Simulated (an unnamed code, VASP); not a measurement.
# ZnSe (Stilleite) in two plane-wave programs

One calculation is typed for both programs; each brings its own data sets. How far apart do they land? The cell is taken from a series of runs on this material, whose earlier steps may have relaxed, scaled, displaced or heated it; both programs get it as it stands.

Calculated with the unnamed code; plane waves, with VASP 6.6.1 beside it; LDA.

### 1. The starting structure

The structure is cubic, space group F-43m (No. 216). Conventional cell: a = 5.595 Å, b = 5.595 Å, c = 5.595 Å, α = 90.00°, β = 90.00°, γ = 90.00°. Nearest to Zn lie 4 Se at 2.42 Å. Nearest to Se lie 4 Zn at 2.42 Å. Farther neighbours and most contacts between anions are not listed.

### 2. VASP: zone-centre phonons, LDA

Second derivatives magnify differences that forces hide, and they need a tight electronic threshold.

Lines of VASP's logs that name or quote its potential files are left out.

The input, INCAR:

```
SYSTEM = ZnSe
PREC = Accurate
ENCUT = 500
EDIFF = 1E-08
NELM = 120
ISMEAR = 0
SIGMA = 0.01
LREAL = .FALSE.
ALGO = Normal
GGA = PW92
NBANDS = 15
LORBIT = 11
LWAVE = .FALSE.
LCHARG = .FALSE.
ISIF = 2
IBRION = 8
LEPSILON = .TRUE.
LASPH = .TRUE.
GGA_COMPAT = .FALSE.
EFERMI = MIDGAP
KPAR = 2
```

The input, POSCAR:

```
ZnSe
1.0
    0.0000000000      2.7975248016      2.7975248016
    2.7975248016      0.0000000000      2.7975248016
    2.7975248016      2.7975248016      0.0000000000
Zn Se
1 1
Direct
    0.0000000000      0.0000000000      0.0000000000
    0.2500000000      0.2500000000      0.2500000000
```

The input, KPOINTS:

```
Automatic mesh
0
Gamma
8 8 8
0 0 0
```

The projector-augmented-wave data sets are Zn and Se (LDA family, release 64).

Started as:

```bash
mpirun -np 2 vasp_std
```

Numbers of over 12 decimals in the logs are rounded to 6 here.

What it wrote:

```text
[banner, memory and clock lines left out]
running    2 mpi-ranks, on    1 nodes
 distrk:  each k-point on    1 cores,    2 groups
 distr:  one band on    1 cores,    1 groups

 POSCAR found type information on POSCAR ZnSe
 POSCAR found :  2 types and       2 ions
|                                                                             |
|               ----> ADVICE to this user running VASP <----                  |
|                                                                             |
|     You enforced a specific xc type in the INCAR file but a different       |
|     [... a line on the potential file left out ...]
|     I HOPE YOU KNOW WHAT YOU ARE DOING!                                     |
|                                                                             |

 LDA part: xc-table for (Slater(with rela. corr.)+PW92), standard interpolation
 POSCAR, INCAR and KPOINTS ok, starting setup
 FFT: planning ... GRIDC
 FFT: planning ... GRID_SOFT
 FFT: planning ... GRID
 WAVECAR not read
 entering main loop
       N       E                     dE             d eps       ncg     rms          rms(c)
DAV:   1     0.843438699351E+02    0.84344E+02   -0.86244E+03   870   0.136E+03
DAV:   2    -0.218193744953E+01   -0.86526E+02   -0.81513E+02   919   0.256E+02
DAV:   3    -0.763133899811E+01   -0.54494E+01   -0.54298E+01  1101   0.644E+01
DAV:   4    -0.767769939840E+01   -0.46360E-01   -0.46356E-01  1024   0.632E+00
DAV:   5    -0.767794175341E+01   -0.24236E-03   -0.24235E-03  1115   0.417E-01    0.514E+00
DAV:   6    -0.739792053792E+01    0.28002E+00   -0.58689E-01  1230   0.268E+01    0.389E+00
DAV:   7    -0.737201120470E+01    0.25909E-01   -0.16137E-01  1017   0.404E+00    0.161E+00
DAV:   8    -0.736769625473E+01    0.43149E-02   -0.34806E-03  1304   0.798E-01    0.422E-01
DAV:   9    -0.736714243705E+01    0.55382E-03   -0.93546E-04  1038   0.256E-01    0.588E-02
DAV:  10    -0.736715923451E+01   -0.16797E-04   -0.10532E-04  1071   0.106E-01    0.176E-02
DAV:  11    -0.736715351422E+01    0.57203E-05   -0.13025E-05  1291   0.594E-02    0.437E-03
DAV:  12    -0.736715356765E+01   -0.53438E-07   -0.22613E-06  1073   0.108E-02    0.120E-03
DAV:  13    -0.736715358774E+01   -0.20084E-07   -0.76331E-08  1045   0.273E-03    0.483E-04
DAV:  14    -0.736715358842E+01   -0.68212E-09   -0.11998E-09   659   0.478E-04
   1 F= -.73671536E+01 E0= -.73671536E+01  d E =0.000000E+00
 Linear response reoptimize wavefunctions to high precision
DAV:   1    -0.736715358770E+01    0.72077E-09   -0.13753E-09   820   0.663E-04
DAV:   2    -0.736715358777E+01   -0.75261E-10   -0.48483E-10   526   0.162E-04
 Linear response G [H, r] |phi>, progress :
  Direction:   1
       N       E                     dE             d eps       ncg     rms
RMM:   1    -0.534710824668E+02   -0.53471E+02    0.16397E+02  1435   0.690E+01
RMM:   2    -0.552465445473E+02   -0.17755E+01   -0.10212E+01  1484   0.236E+01
RMM:   3    -0.553711191726E+02   -0.12457E+00   -0.42188E-01  1541   0.497E+00
RMM:   4    -0.553802976670E+02   -0.91785E-02   -0.30637E-02  1630   0.996E-01
RMM:   5    -0.553800050232E+02    0.29264E-03   -0.28317E-03  1649   0.261E-01
RMM:   6    -0.553800402453E+02   -0.35222E-04   -0.58863E-04  1670   0.742E-02
RMM:   7    -0.553800138579E+02    0.26387E-04   -0.60608E-05  1654   0.244E-02
RMM:   8    -0.553800151050E+02   -0.12471E-05   -0.29171E-05  1455   0.888E-03
RMM:   9    -0.553800135861E+02    0.15190E-05    0.19969E-05  1299   0.371E-03
RMM:  10    -0.553800128095E+02    0.77658E-06   -0.47327E-04  1209   0.202E-03
RMM:  11    -0.553800130319E+02   -0.22238E-06   -0.65950E-04  1088   0.139E-03
RMM:  12    -0.553800133768E+02   -0.34497E-06   -0.58283E-04   957   0.117E-03
RMM:  13    -0.553800133797E+02   -0.28635E-08   -0.60211E-04   883   0.110E-03
RMM:  14    -0.553800120120E+02    0.13677E-05   -0.52361E-04   779   0.108E-03
RMM:  15    -0.553800132281E+02   -0.12161E-05   -0.75481E-04   733   0.108E-03
 Linear response G [H, r] |phi>, progress :
  Direction:   2
       N       E                     dE             d eps       ncg     rms
RMM:   1    -0.546299469459E+02   -0.54630E+02    0.13170E+02  1431   0.673E+01
RMM:   2    -0.569458362584E+02   -0.23159E+01   -0.87444E+00  1469   0.217E+01
RMM:   3    -0.570372862609E+02   -0.91450E-01   -0.33808E-01  1535   0.440E+00
RMM:   4    -0.570441073234E+02   -0.68211E-02   -0.27315E-02  1628   0.907E-01
RMM:   5    -0.570437782755E+02    0.32905E-03   -0.26942E-03  1628   0.242E-01
RMM:   6    -0.570438019924E+02   -0.23717E-04   -0.55372E-04  1674   0.705E-02
RMM:   7    -0.570437768086E+02    0.25184E-04   -0.56068E-05  1640   0.235E-02
RMM:   8    -0.570437770166E+02   -0.20801E-06    0.39027E-06  1442   0.871E-03
RMM:   9    -0.570437744551E+02    0.25616E-05    0.12059E-03  1303   0.362E-03
[...]
RMM:  14    -0.440484458278E+02    0.55010E-07    0.17342E-03   815   0.101E-03
RMM:  15    -0.440484457562E+02    0.71679E-07    0.17262E-03   739   0.101E-03
RMM:  16    -0.440484457196E+02    0.36527E-07    0.17216E-03   695   0.101E-03
 Linear response to external field (no local field effect), progress :
  Direction:   1
       N       E                     dE             d eps       ncg     rms          rms(c)
RMM:   1    -0.970054983089E+00   -0.97005E+00   -0.41904E+00  1215   0.381E+00
[...]
RMM:   1    -0.823941038978E+00   -0.82394E+00   -0.34989E+00  3904   0.362E+00
RMM:   2    -0.931306531364E+00   -0.10737E+00   -0.14598E-02  4980   0.709E-01    0.142E+00
RMM:   3    -0.892703425976E+00    0.38603E-01   -0.23539E-02  4821   0.846E-01    0.768E-01
RMM:   4    -0.907650121858E+00   -0.14947E-01   -0.27177E-02  5007   0.875E-01    0.141E-01
RMM:   5    -0.915528595104E+00   -0.78785E-02   -0.12989E-03  4995   0.185E-01    0.304E-02
RMM:   6    -0.916351124331E+00   -0.82253E-03   -0.66074E-05  4823   0.450E-02    0.156E-02
RMM:   7    -0.916607808120E+00   -0.25668E-03   -0.10511E-05  5043   0.129E-02    0.128E-03
RMM:   8    -0.916623388058E+00   -0.15580E-04   -0.12930E-07  4914   0.264E-03    0.880E-04
RMM:   9    -0.916620964058E+00    0.24240E-05   -0.39445E-07  5170   0.897E-04    0.806E-05
RMM:  10    -0.916622986334E+00   -0.20223E-05    0.69789E-08  4059   0.241E-04    0.339E-05
RMM:  11    -0.916623484402E+00   -0.49807E-06   -0.26024E-08  3726   0.119E-04    0.801E-06
 change of polarisation eV/A/(eV/A) component  1 :     1.739     0.459     0.207
 dielectric tensor                  component  1 :     8.187     1.895     0.855
 Linear response to external field, progress :
  Direction:   2
       N       E                     dE             d eps       ncg     rms          rms(c)
RMM:   1    -0.823970685077E+00   -0.82397E+00   -0.34992E+00  3904   0.362E+00
RMM:   2    -0.931314388092E+00   -0.10734E+00   -0.14655E-02  4983   0.709E-01    0.142E+00
RMM:   3    -0.892705140181E+00    0.38609E-01   -0.23536E-02  4822   0.846E-01    0.768E-01
RMM:   4    -0.907656037906E+00   -0.14951E-01   -0.27210E-02  5005   0.875E-01    0.141E-01
RMM:   5    -0.915528924058E+00   -0.78729E-02   -0.13218E-03  4991   0.185E-01    0.304E-02
RMM:   6    -0.916352904849E+00   -0.82398E-03   -0.76248E-05  4827   0.450E-02    0.156E-02
RMM:   7    -0.916608195492E+00   -0.25529E-03   -0.13371E-05  5031   0.129E-02    0.128E-03
RMM:   8    -0.916623474119E+00   -0.15279E-04   -0.13148E-06  4916   0.264E-03    0.879E-04
RMM:   9    -0.916620969477E+00    0.25046E-05   -0.61963E-07  5170   0.897E-04    0.806E-05
RMM:  10    -0.916622980271E+00   -0.20108E-05   -0.18200E-08  4055   0.240E-04    0.338E-05
RMM:  11    -0.916623471721E+00   -0.49145E-06   -0.12487E-07  3681   0.118E-04    0.798E-06
 change of polarisation eV/A/(eV/A) component  2 :     0.446     1.739     0.179
 dielectric tensor                  component  2 :     1.842     8.187     0.742
 Linear response to external field, progress :
  Direction:   3
       N       E                     dE             d eps       ncg     rms          rms(c)
RMM:   1    -0.824778198301E+00   -0.82478E+00   -0.35073E+00  3904   0.362E+00
RMM:   2    -0.931184976875E+00   -0.10641E+00   -0.13961E-02  4978   0.708E-01    0.142E+00
RMM:   3    -0.892697707161E+00    0.38487E-01   -0.23538E-02  4823   0.846E-01    0.769E-01
RMM:   4    -0.907644184901E+00   -0.14946E-01   -0.27162E-02  5010   0.874E-01    0.141E-01
RMM:   5    -0.915527565226E+00   -0.78834E-02   -0.13133E-03  4991   0.185E-01    0.306E-02
RMM:   6    -0.916349996935E+00   -0.82243E-03   -0.72476E-05  4823   0.444E-02    0.155E-02
RMM:   7    -0.916609038341E+00   -0.25904E-03   -0.12654E-05  5039   0.127E-02    0.127E-03
RMM:   8    -0.916623387509E+00   -0.14349E-04   -0.13232E-06  4918   0.256E-03    0.876E-04
RMM:   9    -0.916621053706E+00    0.23338E-05   -0.70170E-07  5170   0.885E-04    0.793E-05
RMM:  10    -0.916623017232E+00   -0.19635E-05    0.50080E-07  4050   0.239E-04    0.340E-05
RMM:  11    -0.916623480325E+00   -0.46309E-06    0.17435E-06  3667   0.116E-04    0.791E-06
 change of polarisation eV/A/(eV/A) component  3 :     0.353     0.313     1.739
 dielectric tensor                  component  3 :     1.458     1.293     8.187
 Linear response DOF=           2
 Linear response progress:
  Degree of freedom:   1/  2
       N       E                     dE             d eps       ncg     rms          rms(c)
RMM:   1    -0.212931533366E+00   -0.21293E+00   -0.10117E-02  3985   0.205E+00
RMM:   2    -0.211175651604E+00    0.17559E-02   -0.25141E-03  4544   0.375E-01    0.877E-02
RMM:   3    -0.210924729884E+00    0.25092E-03   -0.26478E-05  5070   0.466E-02    0.526E-02
RMM:   4    -0.210623563119E+00    0.30117E-03   -0.15418E-05  5250   0.279E-02    0.267E-03
RMM:   5    -0.210641289531E+00   -0.17726E-04   -0.23485E-07  5426   0.540E-03    0.687E-04
RMM:   6    -0.210639296278E+00    0.19933E-05   -0.32385E-07  5526   0.102E-03    0.337E-04
RMM:   7    -0.210638856893E+00    0.43939E-06   -0.84560E-08  5269   0.304E-04    0.430E-05
RMM:   8    -0.210638555390E+00    0.30150E-06   -0.49794E-08  5422   0.110E-04    0.118E-05
RMM:   9    -0.210638557855E+00   -0.24650E-08   -0.14798E-08  5617   0.427E-05    0.465E-06
 first order change of Fermi-energy   0.39305E+00
 force on displaced ion       1 direction 1 :  -5.967   0.000   0.000
 Born effective charge ion    1 direction 1 :   2.003   0.000   0.000
 Linear response progress:
  Degree of freedom:   2/  2
       N       E                     dE             d eps       ncg     rms          rms(c)
RMM:   1    -0.826108725598E-01   -0.82611E-01    0.10513E-01  6806   0.175E+00
RMM:   2    -0.820768676220E-01    0.53400E-03   -0.32314E-03  4524   0.490E-01    0.119E-01
RMM:   3    -0.822311744052E-01   -0.15431E-03   -0.16799E-04  4999   0.100E-01    0.653E-02
RMM:   4    -0.825187243214E-01   -0.28755E-03   -0.26606E-05  5049   0.447E-02    0.805E-03
RMM:   5    -0.825256547816E-01   -0.69305E-05    0.21450E-06  5092   0.867E-03    0.384E-03
RMM:   6    -0.825171203771E-01    0.85344E-05    0.74129E-07  5078   0.225E-03    0.164E-03
RMM:   7    -0.825131879467E-01    0.39324E-05   -0.57977E-08  5078   0.867E-04    0.304E-04
RMM:   8    -0.825150859369E-01   -0.18980E-05    0.37917E-08  5240   0.282E-04    0.425E-05
RMM:   9    -0.825152585413E-01   -0.17260E-06    0.14432E-08  5295   0.912E-05    0.132E-05
RMM:  10    -0.825151500910E-01    0.10845E-06    0.91944E-09  5277   0.251E-05    0.398E-06
RMM:  11    -0.825151614017E-01   -0.11311E-07    0.34274E-09  4683   0.103E-05    0.208E-06
RMM:  12    -0.825151671740E-01   -0.57723E-08    0.34403E-09  2964   0.579E-06    0.217E-07
 first order change of Fermi-energy  -0.39284E+00
 force on displaced ion       2 direction 1 :  -6.049   0.000   0.000
 Born effective charge ion    2 direction 1 :  -2.060   0.000   0.000
 Born effective charges drift removed
 Linear response finished
```

From OUTCAR (step 2):

```text
ion  position               nearest neighbor table
   1  0.000  0.000  0.000-   2 2.42   2 2.42   2 2.42   2 2.42
   2  0.250  0.250  0.250-   1 2.42   1 2.42   1 2.42   1 2.42

  LATTYP: Found a face centered cubic cell.
 ALAT       =     5.5950496032

 Subroutine GETGRP returns: Found 24 space group operations
 (whereof 24 operations were pure point group operations)

The static configuration has the point symmetry T_d .

 Found     29 irreducible k-points:

   k-points           NKPTS =     29   k-points in BZ     NKDIM =     29   number of bands    NBANDS=     15

   dimension x,y,z NGX =    30 NGY =   30 NGZ =   30
   dimension x,y,z NGXF=    60 NGYF=   60 NGZF=   60

   ENCUT  =  500.0 eV  36.75 Ry    6.06 a.u.   7.21  7.21  7.21*2*pi/ulx,y,z

   NELECT =      18.0000    total number of electrons

 k-points in reciprocal lattice and weights: Automatic mesh
   0.00000000  0.00000000  0.00000000       0.002
   0.12500000  0.00000000  0.00000000       0.016
   0.25000000  0.00000000  0.00000000       0.016
   0.37500000  0.00000000  0.00000000       0.016
   0.50000000  0.00000000  0.00000000       0.008
   0.12500000  0.12500000  0.00000000       0.012
   0.25000000  0.12500000  0.00000000       0.047
   0.37500000  0.12500000  0.00000000       0.047
   0.50000000  0.12500000  0.00000000       0.047
[...]
-0.37500000  0.50000000  0.12500000       0.023
  -0.25000000  0.50000000  0.25000000       0.012

 average (electrostatic) potential at core
       1 -37.9623       2 -61.9159

  Total       -0.1957099     -0.1957099     -0.1957099      0.0000000     -0.0000000     -0.0000000
  in kB       -7.1609663     -7.1609663     -7.1609663      0.0000000     -0.0000000     -0.0000000
  external PRESSURE =      -7.1609663 kB  Pullay stress =       0.0000000 kB

  energy-cutoff  :      500.00
  volume of cell :       43.79
      direct lattice vectors                 reciprocal lattice vectors
     0.000000000  2.797524802  2.797524802    -0.178729425  0.178729425  0.178729425
     2.797524802  0.000000000  2.797524802     0.178729425 -0.178729425  0.178729425
     2.797524802  2.797524802  0.000000000     0.178729425  0.178729425 -0.178729425

 POSITION                                       TOTAL-FORCE (eV/Angst)
 -----------------------------------------------------------------------------------
      0.00000      0.00000      0.00000        -0.000000      0.000000     -0.000000
      1.39876      1.39876      1.39876         0.000000     -0.000000      0.000000
 -----------------------------------------------------------------------------------
    total drift:                               -0.000000     -0.000000      0.000000

 MACROSCOPIC STATIC DIELECTRIC TENSOR (including local field effects in DFT)
 ------------------------------------------------------
           8.187358    -0.000000     0.000000
          -0.000000     8.187358    -0.000000
          -0.000000    -0.000000     8.187358
 ------------------------------------------------------

 PIEZOELECTRIC TENSOR (including local field effects)  for field in x, y, z        (C/m^2)
          XX          YY          ZZ          XY          YZ          ZX
  --------------------------------------------------------------------------------
  x    -0.00000    -0.00000    -0.00000     0.00000    -0.70957    -0.00000
  y    -0.00000    -0.00000    -0.00000     0.00000     0.00000    -0.70957
  z     0.00000     0.00000     0.00000    -0.70957     0.00000     0.00000

 BORN EFFECTIVE CHARGES (including local field effects) (in |e|, cummulative output)
 ---------------------------------------------------------------------------------
 ion    1
    1     2.03068     0.00000    -0.00000
    2    -0.00000     2.03068     0.00000
    3     0.00000     0.00000     2.03068
 ion    2
    1    -2.03068    -0.00000     0.00000
    2     0.00000    -2.03068    -0.00000
    3    -0.00000    -0.00000    -2.03068

 Eigenvectors and eigenvalues of the dynamical matrix
 ----------------------------------------------------

   1 f  =    6.405096 THz    40.244407 2PiTHz  213.651015 cm-1    26.489338 meV
             X         Y         Z           dx          dy          dz
      0.000000  0.000000  0.000000    -0.737281    0.000000   -0.000000
      1.398762  1.398762  1.398762     0.675587    0.000000   -0.000000

   2 f  =    6.405096 THz    40.244407 2PiTHz  213.651015 cm-1    26.489338 meV
             X         Y         Z           dx          dy          dz
      0.000000  0.000000  0.000000     0.000000   -0.737281    0.000000
      1.398762  1.398762  1.398762    -0.000000    0.675587    0.000000

   3 f  =    6.405096 THz    40.244407 2PiTHz  213.651015 cm-1    26.489338 meV
             X         Y         Z           dx          dy          dz
      0.000000  0.000000  0.000000     0.000000    0.000000    0.737281
      1.398762  1.398762  1.398762     0.000000    0.000000   -0.675587

   4 f/i=    0.022004 THz     0.138256 2PiTHz    0.733978 cm-1     0.091002 meV
             X         Y         Z           dx          dy          dz
      0.000000  0.000000  0.000000    -0.180171   -0.268583    0.593143
      1.398762  1.398762  1.398762    -0.196624   -0.293110    0.647308

   5 f/i=    0.022004 THz     0.138256 2PiTHz    0.733978 cm-1     0.091002 meV
             X         Y         Z           dx          dy          dz
      0.000000  0.000000  0.000000     0.602990    0.163388    0.257146
      1.398762  1.398762  1.398762     0.658055    0.178309    0.280629

   6 f/i=    0.022004 THz     0.138256 2PiTHz    0.733978 cm-1     0.091002 meV
             X         Y         Z           dx          dy          dz
      0.000000  0.000000  0.000000     0.245680   -0.597984   -0.196148
      1.398762  1.398762  1.398762     0.268115   -0.652591   -0.214060

 MACROSCOPIC STATIC DIELECTRIC TENSOR IONIC CONTRIBUTION
 ------------------------------------------------------
           2.836343    -0.000000     0.000000
          -0.000000     2.836343     0.000000
           0.000000     0.000000     2.836343
 ------------------------------------------------------

 ELASTIC MODULI CONTR FROM IONIC RELAXATION (kBar)
 Direction    XX          YY          ZZ          XY          YZ          ZX
 --------------------------------------------------------------------------------
 XX          -0.0000     -0.0000     -0.0000      0.0000      0.0000     -0.0000
 YY          -0.0000     -0.0000     -0.0000      0.0000      0.0000      0.0000
 ZZ          -0.0000     -0.0000     -0.0000      0.0000      0.0000     -0.0000
 XY           0.0000      0.0000      0.0000   -198.4988      0.0000      0.0000
 YZ           0.0000      0.0000      0.0000      0.0000   -198.4988      0.0000
 ZX          -0.0000      0.0000     -0.0000      0.0000      0.0000   -198.4988
 --------------------------------------------------------------------------------

 PIEZOELECTRIC TENSOR IONIC CONTR  for field in x, y, z        (C/m^2)
          XX          YY          ZZ          XY          YZ          ZX
  --------------------------------------------------------------------------------
  x    -0.00000    -0.00000    -0.00000    -0.00000     0.70604     0.00000
  y     0.00000    -0.00000     0.00000     0.00000    -0.00000     0.70604
  z    -0.00000    -0.00000    -0.00000     0.70604     0.00000     0.00000
```

### Correction: too coarse a k mesh for the dielectric tensor

The dielectric tensor of VASP's phonon run in step 2 comes from a 8×8×8 mesh. It converges far more slowly with the k mesh than the energy does, because the transitions with the least energy weigh most and often lie in a small part of the zone. VASP doesn't warn of that, so only denser meshes can show it.

The rerun has a denser mesh (without the modes, to save time). Changes to INCAR:

```diff
-IBRION = 8
-KPAR = 2
+KPAR = 8
```

KPOINTS:

```
Automatic mesh
0
Gamma
24 24 24
0 0 0
```

KPAR shares the k points among the ranks. The runs of the test:

| run | k mesh | ε∞ xx | Born charge xx of the first Zn (e) | Born charge xx of the first Se (e) |
| --- | --- | --- | --- | --- |
| first run | 8×8×8 | 8.187 | 2.031 | -2.031 |
| the same again | 8×8×8 | 8.187 | 2.031 | -2.031 |
| test | 12×12×12 | 7.578 | 1.994 | -1.994 |
| test | 16×16×16 | 7.485 | 1.991 | -1.991 |
| rerun | 24×24×24 | 7.461 | 1.990 | -1.990 |

The last step of the series changes these results by at most 0.025 in ε∞ and 0.001 e, which is about how well the rerun is converged in this setting. The first run was on 2 MPI ranks of Intel Xeon at 2.80GHz (Skylake/Cascade Lake), shared host. The new runs used another build of VASP 6.6.1, on 8 MPI ranks of AMD EPYC (Zen 3) in a virtual machine, shared host.

ε∞ xx goes from 8.187 to 7.461 (-8.9 %). The new values replace the first ones. The other numbers above are still those of the first settings.

[end of part 1 of 2]

[Lines on the potential files, build, host, timing and source positions are cut from VASP's logs without a mark.]

[Logs are printed without paths, hosts, clocks, repeated set-up lines and the standing remarks that a program may print on its own settings, such as how far it seeks lower states.]

[Hosts, paths, dates, database ids (printed as entryN), source tags and the programs' standing remarks are cut or masked in the printed files.]

[VASP runs that did not converge can be left out without a line of their own.]
